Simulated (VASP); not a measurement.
# CdSe (Cadmoselite): excitons from the Bethe-Salpeter equation, part 4 of 5

What does the electron-hole attraction do to the spectrum of CdSe (Cadmoselite)? The cell is of the wurtzite type, one of the forms listed for this formula. The start is a cell from a database of measured crystal structures.

VASP 6.6.1, plane waves and PAW; the level of theory is named at each step.

So far. Step 3 (Ground state): The cell has a gap of 0.404 eV on mesh and path. Spin-orbit coupling is left out, which can shift or reorder these edges. Step 4 (Empty bands): WAVECAR now holds 256 bands for 36 electrons. Its independent-particle dielectric tensor has xx, yy, zz = 32.5, 32.5, 23.9 on this mesh, which isn't tested for convergence in mesh or bands and lacks local fields. A value this large is set by the few k points at the smallest gap, and it enters the screening of any GW step.

The database entry behind the starting cell differs from later determinations by our own check (inner coordinate of an old entry), so it need not match the best structure at ambient conditions.

## Step 5: evGW0 (continued)

Level of this step: evGW0 on LDA; plane waves and PAW (Cd_GW, Se_GW) (VASP).

Parts of OUTCAR (step 5):

```text
   k-points           NKPTS =     21   k-points in BZ     NKDIM =    144   number of bands    NBANDS=    256

   NELECT =      36.0000    total number of electrons

 E-fermi :   2.1795

 QP shifts <psi_nk| G(iteration)W_0 |psi_nk>: iteration 1
 for sc-GW calculations column KS-energies equals QP-energies in previous step
 and V_xc(KS)=  KS-energies - (<T + V_ion + V_H > + <T+V_H+V_ion>^1  + <V_x>^1)
 k-point   1 :       0.0000    0.0000    0.0000
  band No.  KS-energies  QP-energies   sigma(KS)   V_xc(KS)     V^pw_x(r,r')   Z            occupation Imag(sigma)
    ...
     15       1.1961       0.7569     -12.9444     -12.3395     -14.7793       0.7261       2.0000       0.1294
     16       1.9195       1.5417     -13.2981     -12.7833     -14.8441       0.7338       2.0000       0.1254
     17       1.9774       1.5895     -13.4039     -12.8754     -15.0249       0.7339       2.0000       0.1284
     18       1.9774       1.5895     -13.4039     -12.8754     -15.0249       0.7339       2.0000       0.1284
     19       2.3815       2.8544      -9.5977     -10.2064      -6.4460       0.7768       0.0000      -0.0019
     20       3.9796       4.4768      -9.4330     -10.0765      -5.7186       0.7725       0.0000      -0.0091
     21       7.6932       8.1805      -8.9388      -9.5834      -4.6871       0.7559       0.0000      -0.0520
     22       7.6932       8.1805      -8.9388      -9.5834      -4.6871       0.7559       0.0000      -0.0520
    ...

 k-point   2 :       0.1667   -0.0000    0.0000
  band No.  KS-energies  QP-energies   sigma(KS)   V_xc(KS)     V^pw_x(r,r')   Z            occupation Imag(sigma)
    ...
     15       0.4955       0.1359     -12.3821     -11.8883     -13.8895       0.7280       2.0000       0.1432
     16       0.8695       0.4146     -12.7077     -12.0782     -14.6151       0.7226       2.0000       0.1298
     17       1.7078       1.3068     -13.1777     -12.6301     -14.8218       0.7322       2.0000       0.1264
     18       1.7801       1.3774     -13.2868     -12.7364     -14.9684       0.7316       2.0000       0.1286
     19       3.7799       4.2167     -10.4475     -11.0183      -7.4044       0.7652       0.0000      -0.0089
     20       4.9618       5.4930      -9.8420     -10.5391      -6.0125       0.7621       0.0000      -0.0142
     21       7.0383       7.4819      -8.6982      -9.2817      -4.5527       0.7602       0.0000      -0.0504
     22       8.0552       8.5376      -8.9153      -9.5576      -4.5622       0.7510       0.0000      -0.0652
    ...

 QP shifts <psi_nk| G(iteration)W_0 |psi_nk>: iteration 2
 k-point   1 :       0.0000    0.0000    0.0000
  band No. old QP-enery  QP-energies   sigma(KS)   T+V_ion+V_H  V^pw_x(r,r')   Z            occupation Imag(sigma)
    ...
     15       0.7569       0.6618     -12.9095      13.5357     -14.7793       0.7276       2.0000       0.1290
     16       1.5417       1.4614     -13.2699      14.7028     -14.8441       0.7383       2.0000       0.1255
     17       1.5895       1.5071     -13.3753      14.8528     -15.0249       0.7363       2.0000       0.1287
     18       1.5895       1.5071     -13.3753      14.8528     -15.0249       0.7363       2.0000       0.1287
     19       2.8544       2.9079      -9.6652      12.5880      -6.4460       0.7824       0.0000      -0.0079
     20       4.4768       4.5475      -9.4880      14.0562      -5.7186       0.7742       0.0000      -0.0130
     21       8.1805       8.2630      -8.9868      17.2766      -4.6871       0.7551       0.0000      -0.0562
     22       8.1805       8.2630      -8.9868      17.2766      -4.6871       0.7551       0.0000      -0.0562
    ...

 QP shifts <psi_nk| G(iteration)W_0 |psi_nk>: iteration 3
 k-point   1 :       0.0000    0.0000    0.0000
  band No. old QP-enery  QP-energies   sigma(KS)   T+V_ion+V_H  V^pw_x(r,r')   Z            occupation Imag(sigma)
    ...
     15       0.6618       0.6386     -12.9057      13.5357     -14.7793       0.7288       2.0000       0.1284
     16       1.4614       1.4418     -13.2679      14.7028     -14.8441       0.7390       2.0000       0.1252
     17       1.5071       1.4868     -13.3732      14.8528     -15.0249       0.7366       2.0000       0.1283
     18       1.5071       1.4868     -13.3732      14.8528     -15.0249       0.7366       2.0000       0.1283
     19       2.9079       2.9130      -9.6735      12.5880      -6.4460       0.7843       0.0000      -0.0086
     20       4.5475       4.5561      -9.4976      14.0562      -5.7186       0.7763       0.0000      -0.0142
     21       8.2630       8.2763      -8.9961      17.2766      -4.6871       0.7549       0.0000      -0.0569
     22       8.2630       8.2763      -8.9961      17.2766      -4.6871       0.7549       0.0000      -0.0569
    ...

 QP shifts <psi_nk| G(iteration)W_0 |psi_nk>: iteration 4
 k-point   1 :       0.0000    0.0000    0.0000
  band No. old QP-enery  QP-energies   sigma(KS)   T+V_ion+V_H  V^pw_x(r,r')   Z            occupation Imag(sigma)
    ...
     15       0.6386       0.6324     -12.9055      13.5357     -14.7793       0.7290       2.0000       0.1283
     16       1.4418       1.4364     -13.2682      14.7028     -14.8441       0.7391       2.0000       0.1250
     17       1.4868       1.4813     -13.3734      14.8528     -15.0249       0.7369       2.0000       0.1282
     18       1.4868       1.4813     -13.3734      14.8528     -15.0249       0.7369       2.0000       0.1282
     19       2.9130       2.9128      -9.6752      12.5880      -6.4460       0.7835       0.0000      -0.0089
     20       4.5561       4.5568      -9.4992      14.0562      -5.7186       0.7764       0.0000      -0.0145
     21       8.2763       8.2781      -8.9979      17.2766      -4.6871       0.7548       0.0000      -0.0570
     22       8.2763       8.2781      -8.9979      17.2766      -4.6871       0.7548       0.0000      -0.0570
    ...

[... 8 parts as in an earlier step ...]

[... 28 further parts left out ...]
```

This step gave:

```
quasiparticle gap on the mesh                 : 1.431 eV
smallest direct quasiparticle gap on the mesh : 1.431 eV
gap of the starting orbitals on the mesh      : 0.4041 eV
```

QP gap by iteration, by row:

| iteration | gap (eV) | direct gap (eV) |
| --- | --- | --- |
| 1 | 1.265 | 1.265 |
| 2 | 1.401 | 1.401 |
| 3 | 1.426 | 1.426 |
| 4 | 1.431 | 1.431 |

GW takes the gap from 0.404 to 1.431 eV. The last pass still moved it by +5 meV. Spin-orbit coupling is left out. The value holds for 256 bands, ENCUTGW = 100 eV and this mesh, and isn't shown to be converged in them. VASP warns that the automatic setting of its frequency mesh failed and advises more k points, so the value is in doubt.

## Step 6: BSE, Tamm-Dancoff

This step: BSE on evGW0 on LDA; plane waves and PAW (Cd_GW, Se_GW) (VASP 6.6.1).

The Bethe-Salpeter equation adds the screened attraction of electron and hole to the quasiparticle pairs; ANTIRES = 0 leaves out the coupling to antiresonant pairs.

The input, INCAR:

```
SYSTEM = CdSe
PREC = Accurate
ENCUT = 300
ISMEAR = 0
SIGMA = 0.01
LREAL = .FALSE.
GGA = CA
NBANDS = 256
ALGO = BSE
NBANDSO = 5
NBANDSV = 4
OMEGAMAX = 25
NEDOS = 1000
CSHIFT = 0.1
PRECFOCK = Fast
LWAVE = .FALSE.
LCHARG = .FALSE.
ENCUTGW = 100
ANTIRES = 0
```

The input, POSCAR:

```
CdSe
1.0
    4.3000000000      0.0000000000      0.0000000000
   -2.1500000000      3.7239092363      0.0000000000
    0.0000000000      0.0000000000      7.0200000000
Cd Se
2 2
Direct
    0.6666666667      0.3333333333      0.5048206220
    0.3333333333      0.6666666667      0.0048206220
    0.6666666667      0.3333333333      0.8801793780
    0.3333333333      0.6666666667      0.3801793780
```

The input, KPOINTS:

```
Automatic mesh
0
Gamma
6 6 4
0 0 0
```

PAW data sets: Cd_GW and Se_GW (LDA family, release 64).

Launch:

```console
$ mpirun -np 8 vasp_std
```

The log of the run:

```text
[banner, memory and clock lines left out]
running    8 mpi-ranks, on    1 nodes
 distrk:  each k-point on    8 cores,    1 groups
 distr:  one band on    1 cores,    8 groups

 POSCAR found type information on POSCAR CdSe
 POSCAR found :  2 types and       4 ions
|                                                                             |
|           W    W    AA    RRRRR   N    N  II  N    N   GGGG   !!!           |
|           W    W   A  A   R    R  NN   N  II  NN   N  G    G  !!!           |
|           W    W  A    A  R    R  N N  N  II  N N  N  G       !!!           |
|           W WW W  AAAAAA  RRRRR   N  N N  II  N  N N  G  GGG   !            |
|           WW  WW  A    A  R   R   N   NN  II  N   NN  G    G                |
|           W    W  A    A  R    R  N    N  II  N    N   GGGG   !!!           |
|                                                                             |
|     For optimal performance we recommend to set                             |
|       NCORE = 2 up to number-of-cores-per-socket                            |
|     NCORE specifies how many cores store one orbital (NPAR=cpu/NCORE).      |
|     This setting can greatly improve the performance of VASP for DFT.       |
|     The default, NCORE=1 might be grossly inefficient on modern             |
|     multi-core architectures or massively parallel machines. Do your [...]  |
|     Unfortunately you need to use the default for GW and RPA                |
|     calculations (for HF NCORE is supported but not extensively tested      |
|     yet).                                                                   |
|                                                                             |

|                                                                             |
|           W    W    AA    RRRRR   N    N  II  N    N   GGGG   !!!           |
|           W    W   A  A   R    R  NN   N  II  NN   N  G    G  !!!           |
|           W    W  A    A  R    R  N N  N  II  N N  N  G       !!!           |
|           W WW W  AAAAAA  RRRRR   N  N N  II  N  N N  G  GGG   !            |
|           WW  WW  A    A  R   R   N   NN  II  N   NN  G    G                |
|           W    W  A    A  R    R  N    N  II  N    N   GGGG   !!!           |
|                                                                             |
|     The default for ENCUTGWSOFT is different in this version of VASP.       |
|     please manually set ENCUTGWSOFT =100 in the INCAR file.                 |
|                                                                             |

 LDA part: xc-table for (Slater(with rela. corr.)+CA(PZ))
 , standard interpolation
 found WAVECAR, reading the header
 POSCAR, INCAR and KPOINTS ok, starting setup
[... 61 lines left out ...]
  [      1153 -       2304/     10440]     8         3.08        0.00
  [      2305 -       3456/     10440]     8         4.53        0.00
  [      3457 -       4608/     10440]     8         6.03        0.00
  [      4609 -       5760/     10440]     8         7.49        0.00
  [      5761 -       6912/     10440]     8         8.92        0.00
  [      6913 -       8064/     10440]     8        10.39        0.00
  [      8065 -       9216/     10440]     8        11.81        0.00
  [      9217 -      10368/     10440]     8        13.31        0.00
  [     10369 -      10440/     10440]     8        13.49        0.00

 BSE redistributing all elements
 BSE diagonalizing matrix PDSYEVX_ZHEEVX_DESC
 BSE calculating oscillator strength
```

Elapsed: 18 s, on 8 MPI ranks of Intel Xeon Platinum 8488C (Sapphire Rapids), shared host; peak memory 3.9 GiB; 2.4 min of CPU time.

From OUTCAR (step 6):

```text
   NELECT =      36.0000    total number of electrons

 E-fermi :   2.1971

[... 9 parts as in an earlier step ...]

[... 1 further part left out ...]
```

This step gave:

| Item | Value |
| --- | --- |
| lowest excitation | 1.354 eV |

The imaginary dielectric function has structure finer than the step of the table below, so its rows give means over 1 eV, whole bins alone (the curve runs from 0 to 25 eV). Peaks (eV: height): xx 1.4: 49.5, 3.6: 12.8, 4.4: 13.0; zz 1.4: 42.5, 2.9: 11.4, 3.8: 8.33, 4.4: 24.7, 5.3: 12.0, 7.1: 7.87.

From 5 filled and 4 empty bands alone, without any pair above OMEGAMAX = 25 eV, so strength is missing wherever others contribute; lines are broadened by CSHIFT, which also makes the tail under the first line. Imaginary dielectric function against photon energy; means over each step:

| photon energy (eV) | xx | zz |
| --- | --- | --- |
| 1 | 12.5 | 10.0 |
| 2 | 3.51 | 3.39 |
| 3 | 3.86 | 3.67 |
| 4 | 7.38 | 7.37 |
| 5 | 7.56 | 8.27 |
| 6 | 4.92 | 4.01 |
| 7 | 6.05 | 6.31 |
| 8 | 2.97 | 1.95 |
| 9 | 0.688 | 0.665 |
| 10 | 0.203 | 0.235 |
| 11 | 0.0736 | 0.0559 |
| 12 | 0.0348 | 0.0337 |
| 13 | 0.0206 | 0.0193 |
| 14 | 0.0149 | 0.0140 |
| 15 | 0.0113 | 0.0106 |
| 16 | 0.00881 | 0.00830 |
| 17 | 0.00705 | 0.00664 |
| 18 | 0.00575 | 0.00542 |
| 19 | 0.00476 | 0.00448 |
| 20 | 0.00399 | 0.00377 |

Some of the lowest 40 states alone, with states under 2.5 meV apart joined, scaled to the strongest line shown. Exciton lines, with heights relative to the strongest:

| position (eV) | lines merged | oscillator strength |
| --- | --- | --- |
| 1.354 | 2 | 100 |
| 1.399 | 1 | 43 |
| 2.202 | 2 | 0.0 |
| 2.539 | 2 | 11 |
| 2.552 | 2 | 0.0 |
| 2.917 | 2 | 9.4 |
| 2.922 | 1 | 0.0 |
| 2.941 | 2 | 0.0 |
| 2.947 | 2 | 11 |
| 2.983 | 2 | 0.0 |
| 2.991 | 2 | 0.0 |
| 3.022 | 2 | 0.0 |
| 3.033 | 1 | 0.0 |
| 3.046 | 1 | 0.0 |
| 3.136 | 2 | 0.0 |
| 3.149 | 2 | 0.0 |
| 3.233 | 2 | 0.0 |
| 3.247 | 2 | 0.0 |
| 3.580 | 2 | 24 |

The lowest excitation lies at 1.354 eV, -78 meV against the direct gap of these orbitals, a distance that this coarse mesh makes far too large. Peak heights aren't converged with the mesh, least of all at the onset.

## Step 7: Without the electron-hole attraction

This step: BSE on evGW0 on LDA, without the electron-hole attraction; plane waves and PAW (Cd_GW, Se_GW) (VASP 6.6.1).

LADDER = .FALSE. removes the attraction and keeps the local fields, which shows what the attraction does.

INCAR: that of step 6 with these lines changed.

```diff
@@ -19 +19,2 @@
 ANTIRES = 0
+LADDER = .FALSE.
```

POSCAR is that of step 6.

KPOINTS is that of step 6.

Launch:

```console
$ mpirun -np 8 vasp_std
```

The log of the run:

```text
[banner, memory and clock lines left out]
 LDA part: xc-table for (Slater(with rela. corr.)+CA(PZ))
 , standard interpolation
 found WAVECAR, reading the header
 POSCAR, INCAR and KPOINTS ok, starting setup
 FFT: planning ... GRIDC
 FFT: planning ... GRID_SOFT
 FFT: planning ... GRID
 reading WAVECAR
 the WAVECAR file was read successfully
 initial charge from wavefunction
 available memory per node:     34.49 GB, setting MAXMEM to     35321

 Doing            0  frequencies on each core in blocks of            0
 parallelization over k-points
 Using distributed matrix
 Using distributed eigensolver
 allocating two-electron 4 orbital integral table    5    4    5    4
 BSE setting up matrix
 available memory per node:     34.33 GB, setting MAXMEM to     35151
 Calculate matrix elements of the BSE Hamiltonian:
 Workload is divided into blocks of two-electron 4 orbital integrals computed in
  parallel.
 Each block/integral has dimensions  of (   5,   4,   5,   4) orbitals
 Total number of blocks/integrals:                10440
 Number of spins:                                     1
 Number of kpoints:                                 144
 Spin channel:                                        1
  Number of blocks of unoccupied bands:               1
  Number of blocks of occupied bands:                 1
 Number of rows/columns of blocks:                  144

                                                        Time (sec)
               Integrals                 Ranks       Real         CPU
  [         1 -       1152/     10440]     8         0.82        0.00
  [      1153 -       2304/     10440]     8         1.67        0.00
  [      2305 -       3456/     10440]     8         2.45        0.00
  [      3457 -       4608/     10440]     8         3.23        0.00
  [      4609 -       5760/     10440]     8         4.02        0.00
  [      5761 -       6912/     10440]     8         4.86        0.00
  [      6913 -       8064/     10440]     8         5.68        0.00
  [      8065 -       9216/     10440]     8         6.50        0.00
  [      9217 -      10368/     10440]     8         7.33        0.00
  [     10369 -      10440/     10440]     8         7.42        0.00

[... 7 parts as in an earlier step ...]
```

The job ended after 12 s (8 MPI ranks; peak memory 2.6 GiB).

Parts of OUTCAR (step 7):

```text
   NELECT =      36.0000    total number of electrons

 E-fermi :   2.1971

[... 9 parts as in an earlier step ...]

[... 1 further part left out ...]
```

This step gave:

```yaml
lowest_excitation: 1.434 eV
```

The imaginary dielectric function has structure finer than the step of the table below, so its rows give means over 0.5 eV, whole bins alone (the curve runs from 0 to 25 eV). Peaks (eV: height): xx 1.43: 47.8, 5.31: 13.7, 6.13: 11.0; zz 1.50: 39.6, 3.05: 7.66, 4.80: 12.2, 5.76: 14.7, 7.56: 11.6.

From 5 filled and 4 empty bands alone, without any pair above OMEGAMAX = 25 eV, so strength is missing wherever others contribute; lines are broadened by CSHIFT, which also makes the tail under the first line. Imaginary dielectric function against photon energy; means over each step:

| photon energy (eV) | xx | zz |
| --- | --- | --- |
| 0.5 | 0.479 | 0.369 |
| 1.0 | 3.44 | 2.30 |
| 1.5 | 22.4 | 19.6 |
| 2.0 | 1.99 | 1.99 |
| 2.5 | 2.61 | 0.768 |
| 3.0 | 2.72 | 4.05 |
| 3.5 | 3.06 | 1.35 |
| 4.0 | 4.51 | 2.85 |
| 4.5 | 4.92 | 5.18 |
| 5.0 | 6.92 | 7.26 |
| 5.5 | 7.07 | 8.91 |
| 6.0 | 7.54 | 7.57 |
| 6.5 | 4.27 | 4.27 |
| 7.0 | 5.98 | 5.19 |
| 7.5 | 6.81 | 8.09 |
| 8.0 | 6.04 | 4.74 |
| 8.5 | 5.17 | 3.65 |
| 9.0 | 2.46 | 1.89 |
| 9.5 | 0.738 | 0.888 |
| 10.0 | 0.382 | 0.630 |
| 10.5 | 0.282 | 0.310 |
| 11.0 | 0.116 | 0.0945 |
| 11.5 | 0.0659 | 0.0713 |
| 12.0 | 0.0532 | 0.0461 |
| 12.5 | 0.0351 | 0.0332 |
| 13.0 | 0.0282 | 0.0267 |
| 13.5 | 0.0234 | 0.0221 |
| 14.0 | 0.0197 | 0.0186 |
| 14.5 | 0.0169 | 0.0160 |
| 15.0 | 0.0146 | 0.0138 |
| 15.5 | 0.0127 | 0.0120 |
| 16.0 | 0.0112 | 0.0106 |
| 16.5 | 0.00992 | 0.00936 |
| 17.0 | 0.00882 | 0.00837 |
| 17.5 | 0.00791 | 0.00746 |
| 18.0 | 0.00713 | 0.00675 |
| 18.5 | 0.00643 | 0.00609 |
| 19.0 | 0.00585 | 0.00554 |
| 19.5 | 0.00533 | 0.00505 |
| 20.0 | 0.00486 | 0.00461 |
| 20.5 | 0.00446 | 0.00423 |
| 21.0 | 0.00411 | 0.00388 |

The lowest excitation lies at 1.434 eV, +80 meV against the Tamm-Dancoff singlet. Peak heights aren't converged with the mesh, least of all at the onset.

## Does the coarse frequency grid matter?

The log of the evGW0 run flags a fault:

```text
|     Automatic setting of frequency mesh for GW failed. Frequency mesh       |
|     properly not suitable for determining QP energies. Consider             |
|     increasing number of kpoints.                                           |
```

NOMEGA = 48 has to cover frequencies up to 145 eV, and near 10 eV its points are 0.79 eV apart. Its first step, 0.22 eV, is too large beside a starting gap of 0.40 eV. The warning suggests more k points, but the grid itself can be refined on the same mesh. Unless CSHIFT is set, fewer frequencies also mean a wider broadening of the response, and a wide broadening shifts the quasiparticle levels.

The cure is more frequencies, with the end of the grid's dense part (OMEGAMAX) set by hand. CSHIFT is fixed as well, or the broadening would change with every grid. After a fresh ground state and empty bands, the GW step runs with these changes:

```diff
-NOMEGA = 48
+NOMEGA = 384
+MAXMEM = 1400
+OMEGAMAX = 30
+CSHIFT = 0.2
```

MAXMEM only caps each rank's memory. Started by `mpirun -np 32 vasp_std`, it gives these band edges in OUTCAR:

```text
 k-point   1 :       0.0000    0.0000    0.0000
  band No. old QP-enery  QP-energies   sigma(KS)   T+V_ion+V_H  V^pw_x(r,r')   Z            occupation Imag(sigma)
    ...
     18       1.5617       1.5568     -13.2979      14.8528     -15.0249       0.7271       2.0000       0.0406
     19       2.9785       2.9795      -9.6082      12.5880      -6.4460       0.7608       0.0000      -0.0633
```

All runs of the test:

| run | NOMEGA | OMEGAMAX (eV) | CSHIFT (eV) | spacing near 10 eV (eV) | grid warning | gap (eV) | wall time |
| --- | --- | --- | --- | --- | --- | --- | --- |
| first run | 48 | default | default | 0.79 | yes | 1.431 | 37 min |
| the same again | 48 | default | default | 0.79 | yes | 1.431 | 22 min |
| test | 192 | 30 | 0.4 | 0.14 | no | 1.485 | 26 min |
| test | 192 | 30 | 0.2 | 0.14 | no | 1.423 | 25 min |
| rerun | 384 | 30 | 0.2 | 0.14 | no | 1.423 | 27 min |
| test | 384 | 30 | 0.1 | 0.14 | no | 1.394 | 27 min |

Doubling the grid from 192 to 384 points moves the gap by 1 meV, and the warning is gone. By the logs the larger grid is no finer near 10 eV, so it doesn't test the spacing there. Halving the broadening from 0.4 to 0.2 eV moves it by 62 meV, and halving it again by 29 meV. Apart from that spacing, the frequency integration is now good to about 0.06 eV. Differences are taken before rounding. The first run was on 8 MPI ranks of Intel Xeon Platinum 8488C (Sapphire Rapids), shared host. The new runs used another build of VASP 6.6.1, on 32 MPI ranks of AMD EPYC (Zen 4) in a virtual machine, shared host.

The Bethe-Salpeter steps read the quasiparticle levels and the screening, so they were run again on the new ones:

| step | lowest excitation, first (eV) | rerun (eV) | below the direct gap, first (eV) | below it, rerun (eV) | wall time |
| --- | --- | --- | --- | --- | --- |
| BSE, Tamm-Dancoff | 1.354 | 1.357 | 0.078 | 0.066 | 18 s → 11 s |
| without the electron-hole attraction | 1.434 | 1.425 | -0.003 | -0.003 | 12 s → 7.7 s |

The gap goes from 1.431 to 1.423 eV. So the coarse grid happened to matter little here, which only the rerun could show. Convergence in the bands, the response cutoff and the k mesh is a separate matter, which this test doesn't settle.

(Continued in part 5 of 5.)

[Lines on the potential files, build, host, timing and source positions are cut from VASP's logs without a mark.]

[Logs are printed without paths, hosts, clocks, repeated set-up lines and the standing remarks that a program may print on its own settings, such as how far it seeks lower states.]

[Hosts, paths, dates, database ids (printed as entryN), source tags and the programs' standing remarks are cut or masked in the printed files.]

[Pressures printed for these runs are not shown converged in the cutoff: they can be off by several GPa and have the wrong sign.]

[In band tables of VASP the shares of atoms and orbitals are scaled to a sum of 1 inside the atoms' spheres.]
